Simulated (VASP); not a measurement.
BaTiO3: G0W0 quasiparticle levels with PBE

BaTiO3:

```
Ba Ti O
1.0
     3.99410    0.00000    0.00000
     0.00000    3.99410    0.00000
     0.00000    0.00000    3.99410
Ba Ti O
1 1 3
Direct
  0.00000 0.00000 0.00000
  0.50000 0.50000 0.50000
  0.50000 0.50000 0.00000
  0.50000 0.00000 0.50000
  0.00000 0.50000 0.50000
```

* Program: VASP 6.6.1
* Task: G0W0 quasiparticle levels
* Functional: PBE
* Potentials or basis: VASP PAW PBE potentials, release 64 (Ba_sv_GW, Ti_sv_GW, O_GW)
* Cutoff: 500 eV
* k mesh: 6 × 6 × 6
* Occupations: gaussian, width 0.01 eV
* Spin: no spin polarisation
* Dipole correction: no
* GW scheme: G0W0
* GW iterations: 1
* Cutoff of the response function: 150
* Frequency points: 48
* Empty bands: 84
* Further INCAR settings: ALGO = EVGW0; EDIFF = 1e-08; NBANDS = 104

- Quasiparticle gap: 3.56 eV
- Least direct quasiparticle gap: 3.65 eV
- Band gap of the starting levels on the mesh: 1.82 eV
- Least direct gap of the starting levels on the mesh: 1.92 eV

Run time: 74 min on 1 thread of Intel(R) Xeon(R) Platinum 8259CL CPU @ 2.50GHz (Skylake/Cascade Lake), on a shared host, peak memory 1.3 GiB.

Caveat: screening cutoff and mesh are small and nothing is extrapolated, so the quasiparticle values aren't converged; spin-orbit coupling is left out, which moves the levels of the heavy elements.

A second look at the settings:

There is a warning in the output of the VASP run above:

```
Automatic setting of frequency mesh for GW failed. Frequency mesh
properly not suitable for determining QP energies. Consider
increasing number of kpoints.
```

The frequency grid, with NOMEGA = 48 and OMEGAMAX left to VASP, is too coarse for a Kohn–Sham gap of 1.82 eV. The warning speaks of k-points, but it appears when OMEGAMAX/NOMEGA is more than about half the Kohn–Sham gap, and a denser frequency grid ends it on the same k mesh.

So the calculation was run again with these lines in the INCAR, all else as before:

```
NOMEGA = 96
OMEGAMAX = 30
```

The warning no longer appears. A third run, with NOMEGA = 192, tests whether that is enough.

|  | first run | second run | third run |
| --- | --- | --- | --- |
| quasiparticle gap (eV) | 3.56 | 3.31 | 3.32 |
| least direct quasiparticle gap (eV) | 3.65 | 3.41 | 3.42 |

The coarse grid made the gap 0.25 eV wider than the second run's. Refining further moves it by only 0.01 eV, so about 3.32 eV is the value to keep from these settings. The k mesh, the bands and the response cutoff are unchanged, so this says nothing about their convergence.

All runs used VASP 6.6.1, the later ones in a build with local bug fixes that don't change this comparison. The second took 89 min on one core of an Intel Xeon Platinum 8259CL, on a shared host.

The run was launched with:

```sh
cat potpaw_PBE.64/Ba_sv_GW/POTCAR potpaw_PBE.64/Ti_sv_GW/POTCAR potpaw_PBE.64/O_GW/POTCAR > POTCAR
cp INCAR.step1 INCAR
mpirun -np 1 vasp_std > vasp.out
cp INCAR.step2 INCAR
mpirun -np 1 vasp_std > vasp.out
cp INCAR.step3 INCAR
mpirun -np 1 vasp_std > vasp.out
```
